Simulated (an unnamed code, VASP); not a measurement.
**Cross-check of Te2Mo between VASP and the unnamed code**

One calculation is typed for both programs; each brings its own data sets. How far apart do they land? The cell is taken from a series of runs on this material, whose earlier steps may have relaxed, scaled, displaced or heated it; both programs get it as it stands.

Main program and level: unnamed code; plane waves, with VASP 6.6.1 beside it; PBEsol.

## Step 1: Starting point

The cell holds 3 atoms: 1 Mo and 2 Te. Cell: a = 3.498 Å, b = 3.498 Å, c = 30.424 Å, α = 90.0°, β = 90.0°, γ = 120.0°. Vacuum lies along c.

As a file:

```
Mo Te
1.0
     3.49819    0.00000    0.00000
    -1.74910    3.02953    0.00000
     0.00000    0.00000   30.42400
Mo Te
1 2
Direct
  0.00000 0.00000 0.32869
  0.33333 0.66667 0.38893
  0.66667 0.33333 0.26844
```

## Step 2: VASP: zone-centre phonons, PBEsol

Second derivatives magnify differences that forces hide, and they need a tight electronic threshold.

Lines of VASP's logs that name or quote its potential files are left out.

INCAR

```
SYSTEM = Te2Mo
PREC = Accurate
ENCUT = 500
EDIFF = 1E-08
NELM = 120
ISMEAR = 1
SIGMA = 0.2
LREAL = .FALSE.
ALGO = Normal
GGA = PS
NBANDS = 19
LASPH = .TRUE.
LORBIT = 11
LWAVE = .FALSE.
LCHARG = .FALSE.
ISIF = 2
LDIPOL = .TRUE.
IDIPOL = 3
DIPOL = 0.5 0.5 0.329
LVHAR = .TRUE.
IBRION = 8
GGA_COMPAT = .FALSE.
NELMDL = -8
KPAR = 2
```

POSCAR

```
Te2Mo
1.0
    3.4981948836      0.0000000000      0.0000000000
   -1.7490974418      3.0295256366      0.0000000000
    0.0000000000      0.0000000000     30.4240000000
Mo Te
1 2
Direct
    0.0000000000      0.0000000000      0.3286878780
    0.3333333333      0.6666666667      0.3889337458
    0.6666666667      0.3333333333      0.2684420102
```

KPOINTS

```
Automatic mesh
0
Gamma
15 15 1
0 0 0
```

The projector-augmented-wave data sets are Mo_sv and Te (PBE family, release 64).

Run with:

```
$ mpirun -np 2 vasp_std
```

Numbers of over 12 decimals in the logs are rounded to 6 here.

Log:

```text
[banner, memory and clock lines left out]
running    2 mpi-ranks, on    1 nodes
 distrk:  each k-point on    1 cores,    2 groups
 distr:  one band on    1 cores,    1 groups

 POSCAR found type information on POSCAR MoTe
 POSCAR found :  2 types and       3 ions
|                                                                             |
|               ----> ADVICE to this user running VASP <----                  |
|                                                                             |
|     You enforced a specific xc type in the INCAR file but a different       |
|     [... a line on the potential file left out ...]
|     I HOPE YOU KNOW WHAT YOU ARE DOING!                                     |
|                                                                             |

 LDA part: xc-table for (Slater+PW92), standard interpolation
 POSCAR, INCAR and KPOINTS ok, starting setup
 FFT: planning ... GRIDC
 FFT: planning ... GRID_SOFT
 FFT: planning ... GRID
 WAVECAR not read
 entering main loop
       N       E                     dE             d eps       ncg     rms          rms(c)
DAV:   1     0.130906639136E+03    0.13091E+03   -0.12041E+04  1458   0.970E+02
DAV:   2    -0.880782277451E+01   -0.13971E+03   -0.13740E+03  1426   0.194E+02
DAV:   3    -0.196151516492E+02   -0.10807E+02   -0.10691E+02  1450   0.468E+01
DAV:   4    -0.198443288926E+02   -0.22918E+00   -0.22842E+00  1561   0.699E+00
DAV:   5    -0.198467839285E+02   -0.24550E-02   -0.24544E-02  1450   0.790E-01
DAV:   6    -0.198468442246E+02   -0.60296E-04   -0.60295E-04  1560   0.100E-01
DAV:   7    -0.198468450642E+02   -0.83963E-06   -0.83963E-06  1445   0.118E-02
DAV:   8    -0.198468450894E+02   -0.25187E-07   -0.24548E-07  1579   0.156E-03    0.157E+01
DAV:   9    -0.193972219426E+02    0.44962E+00   -0.50320E+00  1055   0.125E+01    0.615E+00
DAV:  10    -0.194278409888E+02   -0.30619E-01   -0.59109E+00  1096   0.110E+01    0.472E+00
DAV:  11    -0.190899286436E+02    0.33791E+00   -0.17980E+00  1081   0.650E+00    0.143E+00
DAV:  12    -0.190939109552E+02   -0.39823E-02   -0.11376E-01  1242   0.179E+00    0.869E-01
DAV:  13    -0.190867980638E+02    0.71129E-02   -0.40039E-02  1127   0.114E+00    0.193E-01
DAV:  14    -0.190867833147E+02    0.14749E-04   -0.12012E-03  1339   0.205E-01    0.115E-01
[...]
DAV:  24    -0.190874461048E+02   -0.53447E-05   -0.16102E-07  1161   0.103E-03    0.144E-03
DAV:  25    -0.190874483775E+02   -0.22726E-05   -0.22385E-08  1055   0.480E-04    0.491E-04
DAV:  26    -0.190874498030E+02   -0.14255E-05   -0.14091E-08   975   0.441E-04    0.535E-04
DAV:  27    -0.190874504002E+02   -0.59722E-06   -0.29828E-09  1006   0.254E-04    0.315E-04
DAV:  28    -0.190874506050E+02   -0.20481E-06    0.99301E-10   900   0.141E-04    0.132E-04
DAV:  29    -0.190874506509E+02   -0.45904E-07    0.24966E-09   832   0.105E-04    0.643E-05
DAV:  30    -0.190874506667E+02   -0.15822E-07    0.28343E-09   724   0.360E-05    0.271E-05
DAV:  31    -0.190874506734E+02   -0.66675E-08    0.28969E-09   713   0.204E-05
   1 F= -.19087451E+02 E0= -.19088362E+02  d E =0.273521E-02
 Linear response reoptimize wavefunctions to high precision
DAV:   1    -0.190874506752E+02   -0.17744E-08    0.29119E-09   796   0.124E-05
DAV:   2    -0.190874506752E+02   -0.70941E-10    0.29130E-09   643   0.376E-06
DAV:   3    -0.190874506752E+02    0.25466E-10    0.29135E-09   632   0.183E-06
 Linear response DOF=           4
 Linear response progress:
  Degree of freedom:   1/  4
       N       E                     dE             d eps       ncg     rms          rms(c)
RMM:   1    -0.782214488876E+00   -0.78221E+00    0.41584E+00  2610   0.212E+01
RMM:   2    -0.580121701009E+00    0.20209E+00   -0.31073E-01  3688   0.380E+00    0.112E-01
RMM:   3    -0.580824374038E+00   -0.70267E-03   -0.54812E-03  4753   0.502E-01    0.575E-02
RMM:   4    -0.580244053061E+00    0.58032E-03   -0.46414E-04  5358   0.134E-01    0.230E-02
RMM:   5    -0.580075269314E+00    0.16878E-03   -0.84475E-05  5460   0.448E-02    0.461E-03
RMM:   6    -0.580114796133E+00   -0.39527E-04   -0.13277E-05  5248   0.158E-02    0.219E-03
RMM:   7    -0.580124502630E+00   -0.97065E-05   -0.32352E-06  5385   0.714E-03    0.117E-03
RMM:   8    -0.580140793077E+00   -0.16290E-04   -0.29312E-06  5052   0.393E-03    0.550E-04
RMM:   9    -0.580142757531E+00   -0.19645E-05   -0.71066E-07  5380   0.185E-03    0.748E-05
RMM:  10    -0.580142946187E+00   -0.18866E-06   -0.61657E-07  5946   0.947E-04    0.964E-05
RMM:  11    -0.580143596164E+00   -0.64998E-06   -0.87017E-08  5589   0.520E-04    0.656E-05
RMM:  12    -0.580144878237E+00   -0.12821E-05    0.41518E-09  5138   0.368E-04    0.164E-05
RMM:  13    -0.580145050929E+00   -0.17269E-06   -0.13180E-07  6043   0.186E-04    0.684E-06
RMM:  14    -0.580145180688E+00   -0.12976E-06   -0.83477E-08  5748   0.104E-04    0.332E-06
RMM:  15    -0.580145232725E+00   -0.52036E-07   -0.66942E-08  5881   0.624E-05    0.205E-06
RMM:  16    -0.580145321869E+00   -0.89145E-07    0.28594E-08  5386   0.411E-05    0.109E-06
RMM:  17    -0.580145308809E+00    0.13060E-07   -0.17050E-08  5153   0.236E-05    0.108E-06
RMM:  18    -0.580145292559E+00    0.16250E-07   -0.18046E-08  3956   0.150E-05    0.205E-06
RMM:  19    -0.580145297538E+00   -0.49784E-08   -0.22972E-08  3058   0.950E-06    0.215E-06
 first order change of Fermi-energy   0.38170E-03
 force on displaced ion       1 direction 1 :  -7.781   0.000   0.000
 Linear response progress:
  Degree of freedom:   2/  4
       N       E                     dE             d eps       ncg     rms          rms(c)
RMM:   1    -0.904537545831E+00   -0.90454E+00    0.49671E+00  1223   0.210E+01
RMM:   2    -0.727701385569E+00    0.17684E+00   -0.31690E-01  1704   0.363E+00    0.543E-01
RMM:   3    -0.704708939676E+00    0.22992E-01   -0.12304E-01  1967   0.116E+00    0.345E-01
RMM:   4    -0.692362093813E+00    0.12347E-01   -0.99252E-03  1779   0.405E-01    0.101E-01
RMM:   5    -0.692205914649E+00    0.15618E-03   -0.15905E-03  1955   0.148E-01    0.486E-02
RMM:   6    -0.692284289600E+00   -0.78375E-04   -0.80742E-05  2178   0.412E-02    0.445E-02
RMM:   7    -0.692539699649E+00   -0.25541E-03   -0.10357E-04  1766   0.434E-02    0.252E-02
RMM:   8    -0.692607350915E+00   -0.67651E-04   -0.26122E-05  1971   0.222E-02    0.122E-02
RMM:   9    -0.692613071163E+00   -0.57202E-05   -0.34747E-06  2182   0.748E-03    0.748E-03
RMM:  10    -0.692758399528E+00   -0.14533E-03   -0.20473E-06  1845   0.919E-03    0.714E-03
RMM:  11    -0.692819856508E+00   -0.61457E-04    0.51371E-06  2009   0.571E-03    0.310E-03
RMM:  12    -0.692852677770E+00   -0.32821E-04    0.14424E-06  1892   0.437E-03    0.143E-03
RMM:  13    -0.692869400087E+00   -0.16722E-04    0.26575E-06  2061   0.296E-03    0.202E-03
RMM:  14    -0.692867841159E+00    0.15589E-05    0.77803E-07  1988   0.222E-03    0.763E-04
[...]
RMM:  21    -0.692848292844E+00   -0.43409E-07   -0.29983E-09  1971   0.309E-05    0.177E-05
RMM:  22    -0.692848453508E+00   -0.16066E-06   -0.34334E-11  2204   0.120E-05    0.907E-06
RMM:  23    -0.692848752059E+00   -0.29855E-06   -0.50774E-09  1948   0.113E-05    0.719E-06
RMM:  24    -0.692848819771E+00   -0.67712E-07   -0.32385E-09  1922   0.406E-06    0.484E-06
RMM:  25    -0.692849088292E+00   -0.26852E-06    0.34910E-09  1813   0.542E-06    0.253E-06
RMM:  26    -0.692849116810E+00   -0.28517E-07   -0.64736E-10  1517   0.216E-06    0.183E-06
RMM:  27    -0.692849129624E+00   -0.12814E-07    0.17653E-09  1382   0.196E-06    0.242E-07
RMM:  28    -0.692849128934E+00    0.69012E-09    0.74375E-10  1077   0.118E-06    0.223E-07
 first order change of Fermi-energy   0.10353E+00
 force on displaced ion       1 direction 3 :  -0.000   0.000 -42.562
 Linear response progress:
  Degree of freedom:   3/  4
       N       E                     dE             d eps       ncg     rms          rms(c)
RMM:   1    -0.402003103393E-01   -0.40200E-01   -0.11073E-02 10626   0.924E-01
RMM:   2    -0.367838437548E-01    0.34165E-02   -0.40846E-03  7356   0.303E-01    0.698E-02
RMM:   3    -0.368457339102E-01   -0.61890E-04   -0.28900E-04  7342   0.758E-02    0.401E-02
RMM:   4    -0.368519753169E-01   -0.62414E-05   -0.23349E-05  7618   0.238E-02    0.249E-02
RMM:   5    -0.368630365151E-01   -0.11061E-04   -0.10192E-05  7167   0.160E-02    0.270E-03
RMM:   6    -0.368566098459E-01    0.64267E-05   -0.60797E-09  7895   0.421E-03    0.848E-04
RMM:   7    -0.368536106025E-01    0.29992E-05    0.12118E-09  7818   0.108E-03    0.605E-04
RMM:   8    -0.368531620905E-01    0.44851E-06   -0.41791E-09  7318   0.439E-04    0.445E-04
RMM:   9    -0.368529038743E-01    0.25822E-06   -0.75995E-09  7299   0.241E-04    0.830E-05
RMM:  10    -0.368528907014E-01    0.13173E-07   -0.84106E-09  8348   0.748E-05    0.465E-05
RMM:  11    -0.368528889196E-01    0.17818E-08   -0.23775E-09  7614   0.182E-05    0.195E-05
 first order change of Fermi-energy   0.15445E-03
 force on displaced ion       2 direction 1 :  -4.913   0.001  -0.000
 Linear response progress:
  Degree of freedom:   4/  4
       N       E                     dE             d eps       ncg     rms          rms(c)
RMM:   1    -0.123463191284E+00   -0.12346E+00   -0.47295E-02  2644   0.168E+00
RMM:   2    -0.865724375247E-01    0.36891E-01   -0.13319E-02  1780   0.579E-01    0.326E-01
RMM:   3    -0.822420060936E-01    0.43304E-02   -0.25205E-02  1803   0.480E-01    0.230E-01
RMM:   4    -0.794236304164E-01    0.28184E-02   -0.18433E-03  1576   0.183E-01    0.104E-01
RMM:   5    -0.794516947112E-01   -0.28064E-04   -0.20323E-04  1641   0.716E-02    0.823E-02
RMM:   6    -0.795445643912E-01   -0.92870E-04   -0.13374E-04  1618   0.618E-02    0.390E-02
RMM:   7    -0.796123533934E-01   -0.67789E-04   -0.29775E-05  1647   0.293E-02    0.140E-02
RMM:   8    -0.796879397845E-01   -0.75586E-04   -0.70232E-06  1829   0.113E-02    0.343E-03
RMM:   9    -0.797370756151E-01   -0.49136E-04   -0.12492E-06  1778   0.361E-03    0.169E-03
RMM:  10    -0.797615370173E-01   -0.24461E-04   -0.56890E-07  1680   0.233E-03    0.861E-04
RMM:  11    -0.797985849488E-01   -0.37048E-04   -0.85626E-07  1675   0.234E-03    0.729E-04
RMM:  12    -0.798058283967E-01   -0.72434E-05   -0.80910E-07  1834   0.148E-03    0.627E-04
RMM:  13    -0.798110129977E-01   -0.51846E-05   -0.12758E-07  1757   0.673E-04    0.190E-04
RMM:  14    -0.798115036930E-01   -0.49070E-06   -0.22233E-07  1916   0.945E-04    0.205E-04
[...]
RMM:  18    -0.798072968037E-01    0.29702E-06    0.11629E-07  1866   0.473E-05    0.287E-05
RMM:  19    -0.798069925199E-01    0.30428E-06    0.80236E-08  1797   0.413E-05    0.113E-05
RMM:  20    -0.798069798439E-01    0.12676E-07    0.52875E-08  1737   0.162E-05    0.734E-06
RMM:  21    -0.798070082765E-01   -0.28433E-07    0.60878E-09  1586   0.693E-06    0.291E-06
RMM:  22    -0.798071017526E-01   -0.93476E-07    0.75019E-09  1491   0.463E-06    0.237E-06
RMM:  23    -0.798072001375E-01   -0.98385E-07    0.47646E-09  1448   0.327E-06    0.138E-06
RMM:  24    -0.798072600051E-01   -0.59868E-07    0.24372E-09  1354   0.228E-06    0.612E-07
RMM:  25    -0.798072679328E-01   -0.79277E-08    0.32318E-09  1016   0.129E-06    0.256E-07
 first order change of Fermi-energy  -0.14495E+00
 force on displaced ion       2 direction 3 :  -0.000   0.000  -4.507
 Linear response finished
```

OUTCAR, selected parts (step 2):

```text
ion  position               nearest neighbor table
   1  0.000  0.000  0.329-   3 2.73   2 2.73   3 2.73   2 2.73   3 2.73   2 2.73
   2  0.333  0.667  0.389-   1 2.73   1 2.73   1 2.73
   3  0.667  0.333  0.268-   1 2.73   1 2.73   1 2.73

  LATTYP: Found a hexagonal cell.
 ALAT       =     3.4981948836
 C/A-ratio  =     8.6970569143

 Subroutine GETGRP returns: Found 12 space group operations
 (whereof  6 operations were pure point group operations)

The static configuration has the point symmetry C_3v.
 The point group associated with its full space group is D_3d.

 Found     27 irreducible k-points:

   k-points           NKPTS =     27   k-points in BZ     NKDIM =     27   number of bands    NBANDS=     19

   dimension x,y,z NGX =    28 NGY =   28 NGZ =  224
   dimension x,y,z NGXF=    56 NGYF=   56 NGZF=  448

   ENCUT  =  500.0 eV  36.75 Ry    6.06 a.u.   6.38  6.38 55.47*2*pi/ulx,y,z

   NELECT =      26.0000    total number of electrons

 k-points in reciprocal lattice and weights: Automatic mesh
   0.00000000  0.00000000  0.00000000       0.004
   0.06666667  0.00000000  0.00000000       0.027
   0.13333333 -0.00000000  0.00000000       0.027
   0.20000000  0.00000000  0.00000000       0.027
   0.26666667 -0.00000000  0.00000000       0.027
   0.33333333  0.00000000  0.00000000       0.027
   0.40000000  0.00000000  0.00000000       0.027
   0.46666667 -0.00000000  0.00000000       0.027
   0.06666667  0.06666667  0.00000000       0.027
[...]
0.33333333  0.26666667  0.00000000       0.053
   0.33333333  0.33333333  0.00000000       0.009

 dipolmoment           0.000000      0.000000      0.000000 electrons x Angstroem

 average (electrostatic) potential at core
       1 -83.1475       2 -95.8845       3 -95.8845

  Total       -1.0952410     -1.0952410      0.0897901     -0.0000000     -0.0000000      0.0000000
  in kB       -5.4423355     -5.4423355      0.4461740     -0.0000000     -0.0000000      0.0000000
  external PRESSURE =      -3.4794990 kB  Pullay stress =       0.0000000 kB

  energy-cutoff  :      500.00
  volume of cell :      322.43
      direct lattice vectors                 reciprocal lattice vectors
     3.498194884  0.000000000  0.000000000     0.285861718  0.165042340  0.000000000
    -1.749097442  3.029525637  0.000000000     0.000000000  0.330084680  0.000000000
     0.000000000  0.000000000 30.424000000     0.000000000  0.000000000  0.032868788

 POSITION                                       TOTAL-FORCE (eV/Angst)
 -----------------------------------------------------------------------------------
      0.00000      0.00000     10.00000        -0.000000     -0.000000      0.000000
     -0.00000      2.01968     11.83292         0.000000     -0.000000      0.026619
      1.74910      1.00984      8.16708        -0.000000      0.000000     -0.026619
 -----------------------------------------------------------------------------------
    total drift:                                0.000000      0.000000      0.000041

 Eigenvectors and eigenvalues of the dynamical matrix
 ----------------------------------------------------

   1 f  =   10.728492 THz    67.409105 2PiTHz  357.863979 cm-1    44.369459 meV
             X         Y         Z           dx          dy          dz
      0.000000  0.000000 10.000000    -0.000000    0.000000    0.973506
     -0.000000  2.019684 11.832920    -0.000000    0.000000   -0.161688
      1.749097  1.009842  8.167080     0.000000   -0.000000   -0.161688

   2 f  =    5.222523 THz    32.814083 2PiTHz  174.204632 cm-1    21.598612 meV
             X         Y         Z           dx          dy          dz
      0.000000  0.000000 10.000000     0.000012   -0.852462    0.000000
     -0.000000  2.019684 11.832920    -0.000005    0.369668   -0.000000
      1.749097  1.009842  8.167080    -0.000005    0.369668    0.000000

   3 f  =    5.222523 THz    32.814083 2PiTHz  174.204632 cm-1    21.598612 meV
             X         Y         Z           dx          dy          dz
      0.000000  0.000000 10.000000     0.852462    0.000012   -0.000000
     -0.000000  2.019684 11.832920    -0.369668   -0.000005    0.000000
      1.749097  1.009842  8.167080    -0.369668   -0.000005   -0.000000

   4 f  =    4.813908 THz    30.246674 2PiTHz  160.574676 cm-1    19.908713 meV
             X         Y         Z           dx          dy          dz
      0.000000  0.000000 10.000000     0.000000    0.000000   -0.000000
     -0.000000  2.019684 11.832920    -0.000000   -0.000000   -0.707107
      1.749097  1.009842  8.167080     0.000000    0.000000    0.707107

   5 f  =    3.371180 THz    21.181750 2PiTHz  112.450467 cm-1    13.942075 meV
             X         Y         Z           dx          dy          dz
      0.000000  0.000000 10.000000    -0.000000    0.000000    0.000000
     -0.000000  2.019684 11.832920    -0.000030   -0.707107    0.000000
      1.749097  1.009842  8.167080     0.000030    0.707107   -0.000000

   6 f  =    3.371180 THz    21.181750 2PiTHz  112.450467 cm-1    13.942075 meV
             X         Y         Z           dx          dy          dz
      0.000000  0.000000 10.000000     0.000000   -0.000000    0.000000
     -0.000000  2.019684 11.832920    -0.707107    0.000030    0.000000
      1.749097  1.009842  8.167080     0.707107   -0.000030   -0.000000

   7 f/i=    0.000498 THz     0.003131 2PiTHz    0.016620 cm-1     0.002061 meV
             X         Y         Z           dx          dy          dz
      0.000000  0.000000 10.000000    -0.480376    0.206273   -0.000000
     -0.000000  2.019684 11.832920    -0.553877    0.237834    0.000000
      1.749097  1.009842  8.167080    -0.553877    0.237834    0.000000

   8 f/i=    0.000498 THz     0.003131 2PiTHz    0.016620 cm-1     0.002061 meV
             X         Y         Z           dx          dy          dz
      0.000000  0.000000 10.000000    -0.206273   -0.480376   -0.000000
     -0.000000  2.019684 11.832920    -0.237834   -0.553877    0.000000
      1.749097  1.009842  8.167080    -0.237834   -0.553877    0.000000

   9 f/i=    3.547250 THz    22.288032 2PiTHz  118.323539 cm-1    14.670243 meV
             X         Y         Z           dx          dy          dz
      0.000000  0.000000 10.000000     0.000000    0.000000    0.228661
     -0.000000  2.019684 11.832920     0.000000    0.000000    0.688373
      1.749097  1.009842  8.167080     0.000000    0.000000    0.688373

 ELASTIC MODULI CONTR FROM IONIC RELAXATION (kBar)
 Direction    XX          YY          ZZ          XY          YZ          ZX
 --------------------------------------------------------------------------------
 XX        -107.5553    -65.4428   -188.9097     -0.0000     65.3661      0.0000
 YY         -65.4428   -107.5553   -188.9097      0.0000    -65.3661     -0.0000
 ZZ        -188.9097   -188.9097   -412.5698      0.0000      0.0000     -0.0000
 XY          -0.0000      0.0000      0.0000    -21.0563      0.0000     57.5237
 YZ          65.3661    -65.3661      0.0000      0.0000   -202.9196     -0.0000
 ZX           0.0000     -0.0000     -0.0000     57.5237     -0.0000   -157.1492
 --------------------------------------------------------------------------------

 vacuum level on the upper side and lower side of the slab         2.985         2.985
```

This run has no spin polarisation, so a moment on Mo, if there is one, isn't seen. Energies printed during the response cycles are not total energies of the cell. The PAW data sets were made with PBE, which is usual practice but a small mismatch for other functionals.

## Rerun: the dipole correction in a response run

The input of VASP's phonon run in step 2 combines linear response (IBRION = 8) with the dipole correction (LDIPOL). VASP doesn't warn of that, but in this version the combination can spoil the modes that move atoms along the normal. The modes show it: a free slab can be moved in any direction at no cost, so three of them must be zero, yet only two lie within 10 cm⁻¹ of zero.

The rerun leaves the dipole correction out. Changes to INCAR:

```diff
-LDIPOL = .TRUE.
-IDIPOL = 3
-DIPOL = 0.5 0.5 0.329
-LVHAR = .TRUE.
-KPAR = 2
+KPAR = 8
```

KPAR shares the k points among the ranks. The runs of the test:

| run | LDIPOL |
| --- | --- |
| first run | on |
| rerun | off |
| finite displacements | on |

The modes in cm⁻¹, with imaginary ones negative and each column sorted, so that a row need not be the same vibration throughout:

| no. | first run | rerun | finite displacements |
| --- | --- | --- | --- |
| 1 | -118.3 | -0.1 | 0.0 |
| 2 | 0.0 | 0.0 | 0.0 |
| 3 | 0.0 | 0.0 | 0.0 |
| 4 | 112.5 | 112.5 | 112.4 |
| 5 | 112.5 | 112.5 | 112.4 |
| 6 | 160.6 | 160.5 | 160.5 |
| 7 | 174.2 | 174.2 | 174.2 |
| 8 | 174.2 | 174.2 | 174.2 |
| 9 | 357.9 | 252.4 | 252.4 |

Finite displacements (IBRION = 6) are an independent check, and do work with the dipole correction. Row by row, the rerun and that check differ by at most 0.2 cm⁻¹. Differences are taken before rounding. The first run was on 2 MPI ranks of AMD EPYC 7R43 (Zen 3), shared host. The new runs used another build of VASP 6.6.1, on 8 MPI ranks of AMD EPYC (Zen 4) in a virtual machine, shared host.

Row by row, the first run and the rerun differ most at no. 1 (-118.3 against -0.1 cm⁻¹) and no. 9 (357.9 against 252.4 cm⁻¹). The new values replace the first ones. The other numbers above are still those of the first settings.

(Part 1 of 2 ends here.)

[Lines on the potential files, build, host, timing and source positions are cut from VASP's logs without a mark.]

[Logs are printed without paths, hosts, clocks, repeated set-up lines and the standing remarks that a program may print on its own settings, such as how far it seeks lower states.]

[Hosts, paths, dates, database ids (printed as entryN), source tags and the programs' standing remarks are cut or masked in the printed files.]

[VASP runs that did not converge can be left out without a line of their own.]
